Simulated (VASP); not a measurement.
# Se (P3_121) in VASP: dielectric tensor with r2SCAN

Aim: the dielectric tensor of Se with r2SCAN.

Everything below comes from runs of VASP 6.6.1. Logs are shortened: lines on timing, memory, paths and dates and some standing lists are left out, and cuts for length are marked.

### 1 The cell of the first run

Symmetry: P3_121, No. 152, trigonal system. The conventional cell has a = 4.293 Å, b = 4.293 Å, c = 5.041 Å, α = 90.00°, β = 90.00°, γ = 120.00°. Se (site symmetry 2) has 2 Se at 2.39 Å within 3.2 Å.

### 2 Dielectric tensor, r2SCAN

The input, INCAR:

```
PREC = Accurate
ENCUT = 520
EDIFF = 1E-8
ISMEAR = 0
SIGMA = 0.01
LREAL = False
LASPH = True
NELM = 60
ALGO = Normal
ISIF = 2
LWAVE = False
LCHARG = False
METAGGA = R2SCAN
LMIXTAU = True
LCALCEPS = True
```

The input, KPOINTS:

```
Automatic mesh
0
Gamma
  6 6 4
```

The input, POSCAR:

```
Se
1.0
    4.2926441753      0.0000000000      0.0000000000
   -2.1463220877      3.7175389052      0.0000000000
    0.0000000000      0.0000000000      5.0408601212
Se
3
Direct
    0.2284678487      0.0000000000      0.3333333333
    0.0000000000      0.2284678487      0.6666666667
    0.7715321513      0.7715321513      0.0000000000
```

Potentials or basis: VASP PAW PBE potentials, release 64 (Se).

The run is started by

```sh
$ cat potpaw_PBE.64/Se/POTCAR > POTCAR
$ mpirun -np 1 vasp_std > vasp.out
```

OUTCAR:

```text
PREC = Accurate
   ENCUT = 520
   EDIFF = 1E-8
   ISMEAR = 0
   LREAL = False
   LASPH = True
   NELM = 60
   ISIF = 2
   METAGGA = R2SCAN

 ion  position               nearest neighbor table
   1  0.228  0.000  0.333-   3 2.39   2 2.39
   2  0.000  0.228  0.667-   3 2.39   1 2.39
   3  0.772  0.772  0.000-   1 2.39   2 2.39

  LATTYP: Found a hexagonal cell.
 ALAT       =     4.2926441753
 C/A-ratio  =     1.1743018791

  Lattice vectors:

 A1 = (   4.2926441753,   0.0000000000,   0.0000000000)
 A2 = (  -2.1463220877,   3.7175389052,   0.0000000000)
 A3 = (   0.0000000000,   0.0000000000,   5.0408601212)

Analysis of symmetry for initial positions (statically):
=====================================================================
 Subroutine PRICEL returns:
 Original cell was already a primitive cell.

 Routine SETGRP: Setting up the symmetry group for a
 hexagonal supercell.

 Subroutine GETGRP returns: Found  6 space group operations
 (whereof  2 operations were pure point group operations)
 out of a pool of 24 trial point group operations.

The static configuration has the point symmetry C_2 .
 The point group associated with its full space group is D_3 .

Analysis of symmetry for dynamics (positions and initial velocities):
=====================================================================
 Subroutine PRICEL returns:
 Original cell was already a primitive cell.

 Routine SETGRP: Setting up the symmetry group for a
 hexagonal supercell.

 Subroutine GETGRP returns: Found  6 space group operations
 (whereof  2 operations were pure point group operations)
 out of a pool of 24 trial point group operations.

The dynamic configuration has the point symmetry C_2 .
 The point group associated with its full space group is D_3 .

 Subroutine INISYM returns: Found  6 space group operations
 (whereof  2 operations are pure point group operations),
 and found     1 'primitive' translations

----------------------------------------------------------------------------------------

                                     Primitive cell

  volume of cell :      80.4424

  direct lattice vectors                    reciprocal lattice vectors
     4.292644175  0.000000000  0.000000000     0.232956648  0.134497584  0.000000000
    -2.146322088  3.717538905  0.000000000     0.000000000  0.268995167  0.000000000
     0.000000000  0.000000000  5.040860121     0.000000000  0.000000000  0.198378843

[... 148 lines left out ...]
      5      -1.3341      2.00000
      6      -1.2532      2.00000
      7       0.4760      2.00000
      8       0.4760      2.00000
      9       2.0894      2.00000
     10   10000.0000      0.00000
     11   10000.0000      0.00000
     12   10000.0000      0.00000
     13   10000.0000      0.00000
[... 354 lines left out ...]
  band No.  band energies     occupation
      1     -12.2277      2.00000
      2     -12.2276      2.00000
      3      -8.5170      2.00000
      4      -3.4332      2.00000
      5      -2.6106      2.00000
      6      -2.6102      2.00000
      7       1.3726      2.00000
      8       2.3668      2.00000
      9       2.3669      2.00000
     10   10000.0000      0.00000
     11   10000.0000      0.00000
     12   10000.0000      0.00000
     13   10000.0000      0.00000

 [... further k-points ...]

------------------------ aborting loop because EDIFF is reached ----------------------------------------

            Ionic dipole moment: p[ion]=(     0.00000     0.00000     0.00000 ) |e| Angst

 Total electronic dipole moment: p[elc]=(    -0.00009     0.00005     5.09773 ) |e| Angst

 MACROSCOPIC STATIC DIELECTRIC TENSOR (including local field effects)
 ------------------------------------------------------
           8.952328    -0.000000     0.000000
          -0.000000     8.952328     0.000000
          -0.000000    -0.000000    13.793141
 ------------------------------------------------------

 PIEZOELECTRIC TENSOR (including local field effects) (e Angst)
          XX          YY          ZZ          XY          YZ          ZX
  --------------------------------------------------------------------------------
  x    -1.65985     1.65985     0.00000    -0.00000     0.11502     0.00000
  y    -0.00000    -0.00000    -0.00000     1.65985    -0.00000    -0.11501
  z     0.00000    -0.00000     0.00000    -0.00000     0.00000     0.00000

 PIEZOELECTRIC TENSOR (including local field effects) (C/m^2)
          XX          YY          ZZ          XY          YZ          ZX
  --------------------------------------------------------------------------------
  x    -0.33059     0.33059     0.00000    -0.00000     0.02291     0.00000
  y    -0.00000    -0.00000    -0.00000     0.33059    -0.00000    -0.02291
  z     0.00000    -0.00000     0.00000    -0.00000     0.00000     0.00000

 BORN EFFECTIVE CHARGES (including local field effects) (in |e|, cummulative output)
 ---------------------------------------------------------------------------------
 ion    1
    1     0.89635     0.00000    -0.00000
    2     0.00000    -0.89635     0.45569
    3    -0.00000     0.86779     0.00000
 ion    2
    1    -0.44818    -0.77626    -0.39464
    2    -0.77626     0.44818    -0.22784
    3    -0.75153    -0.43389     0.00000
 ion    3
    1    -0.44818     0.77626     0.39464
    2     0.77626     0.44818    -0.22784
    3     0.75153    -0.43389     0.00000

  FORCE on cell =-STRESS in cart. coord.  units (eV):
  Direction    XX          YY          ZZ          XY          YZ          ZX
  --------------------------------------------------------------------------------------
  -------------------------------------------------------------------------------------
  Total        0.4430853      0.4430853      0.3369132     -0.0000000      0.0000000     -0.0000000
  in kB        8.8249618      8.8249618      6.7103258     -0.0000000      0.0000000     -0.0000000
  external PRESSURE =       8.1200831 kB  Pullay stress =       0.0000000 kB

 VOLUME and BASIS-vectors are now :
 -----------------------------------------------------------------------------
  energy-cutoff  :      520.00
  volume of cell :       80.44
      direct lattice vectors                 reciprocal lattice vectors
     4.292644175  0.000000000  0.000000000     0.232956648  0.134497584  0.000000000
    -2.146322088  3.717538905  0.000000000     0.000000000  0.268995167  0.000000000
     0.000000000  0.000000000  5.040860121     0.000000000  0.000000000  0.198378843

 POSITION                                       TOTAL-FORCE (eV/Angst)
 -----------------------------------------------------------------------------------
      0.98073      0.00000      1.68029        -0.040828     -0.000000      0.000000
     -0.49037      0.84934      3.36057         0.020414     -0.035358     -0.000000
      1.65596      2.86820      0.00000         0.020414      0.035358     -0.000000
 -----------------------------------------------------------------------------------
    total drift:                               -0.000001     -0.000001     -0.000000

  FREE ENERGIE OF THE ION-ELECTRON SYSTEM (eV)
  ---------------------------------------------------
  free  energy   TOTEN  =       -42.9562395460 eV

  energy  without entropy=      -42.9562395460  energy(sigma->0) =      -42.95623955
```

OSZICAR:

```text
N       E                     dE             d eps       ncg     rms          rms(c)
DAV:   1     0.522816545758E+02    0.52282E+02   -0.75121E+03   624   0.118E+03
DAV:   2    -0.405308505665E+02   -0.92813E+02   -0.89439E+02   892   0.183E+02
[... lines left out ...]
DMP:  29    -0.429562394721E+02   -0.28060E-07   -0.23499E-07   988   0.244E-07   0.661E-07
DMP:  30    -0.429562394943E+02   -0.22212E-07   -0.18623E-07   988   0.194E-07   0.523E-07
DMP:  31    -0.429562395119E+02   -0.17577E-07   -0.14815E-07   988   0.155E-07   0.415E-07
DMP:  32    -0.429562395259E+02   -0.14033E-07   -0.11828E-07   988   0.124E-07   0.331E-07
DMP:  33    -0.429562395371E+02   -0.11191E-07   -0.94747E-08   988   0.994E-08   0.265E-07
DMP:  34    -0.429562395460E+02   -0.88982E-08   -0.76142E-08   988   0.801E-08   0.212E-07
   1 F= -.42956240E+02 E0= -.42956240E+02  d E =-.465423E-16
```

Run time: 67 min. Hardware: 1 thread of AMD EPYC 9R45 (Zen 5), shared host; peak memory 0.43 GiB.

What came out:

```yaml
Band_gap_on_the_k_mesh: 1.06 eV (least direct gap 1.23 eV)
Electronic_dielectric_tensor_diagonal: 8.95, 8.95, 13.79
Born_charges_mean_of_the_diagonal: Se +0.00 e
```

Levels at points of the mesh, in eV from the valence-band top:
```tsv
k point	band 7	band 8	band 9	band 10	band 11	band 12
(0.00, 0.00, 0.00)	-2.06	-2.06	-0.44	2.00	2.00	2.43
(0.50, 0.00, 0.00)	-3.07	-1.79	-1.06	2.08	2.50	4.41
(0.00, 0.00, 0.50)	-1.52	-1.52	-1.29	1.35	1.48	1.48
(0.50, 0.00, 0.50)	-2.00	-1.54	0.00	1.71	3.02	3.09
```

Electronic dielectric tensor:
```
 8.95  0.00  0.00
 0.00  8.95  0.00
 0.00  0.00 13.79
```

Born effective charge tensors (e):
atom 1, Se
```
 0.90  0.00  0.00
 0.00 -0.90  0.46
 0.00  0.87  0.00
```
atom 2, Se
```
-0.45 -0.78 -0.39
-0.78  0.45 -0.23
-0.75 -0.43  0.00
```
atom 3, Se
```
-0.45  0.78  0.39
 0.78  0.45 -0.23
 0.75 -0.43  0.00
```

Dipole moments of the cell (e·Å, modulo the quantum; the electronic one includes what the last applied field induces): ionic 0.000, 0.000, 0.000; electronic 0.000, 0.000, 5.098

Caveat: the PAW data sets were made with another functional, which shifts forces and pressure a little.

A second look at the settings:

The output of the VASP run above holds a warning:

```
One or more components of EFIELD_PEAD are too large for comfort. In
all probability, you are too near to the onset of Zener tunneling.
Possible SOLUTIONS:
) Choose a smaller electric field.
) Use a less dense grid of k-points.
```

The finite field is too strong for this gap and k mesh. Near the onset of Zener tunnelling the polarised state is no longer stable, and the response needn't be linear. A weaker field also needs a tight EDIFF, as the signal shrinks with it.

So the calculation was run again with this line in the INCAR, all else as before:

```
EFIELD_PEAD = 0.002 0.002 0.002
```

The warning no longer appears.

|  | first run | second run |
| --- | --- | --- |
| electronic dielectric constant, mean of the diagonal | 10.57 | 10.29 |

With the change the dielectric constant falls by 0.28 (2.6 %). The weaker field's signal is nearer the noise of the electronic convergence, so the difference is a guide to the uncertainty rather than a correction.

Both runs used VASP 6.6.1, the later one in a build with local bug fixes that don't change this comparison. The second took 46 min on one core of an Intel Xeon Platinum 8259CL, on a shared host.
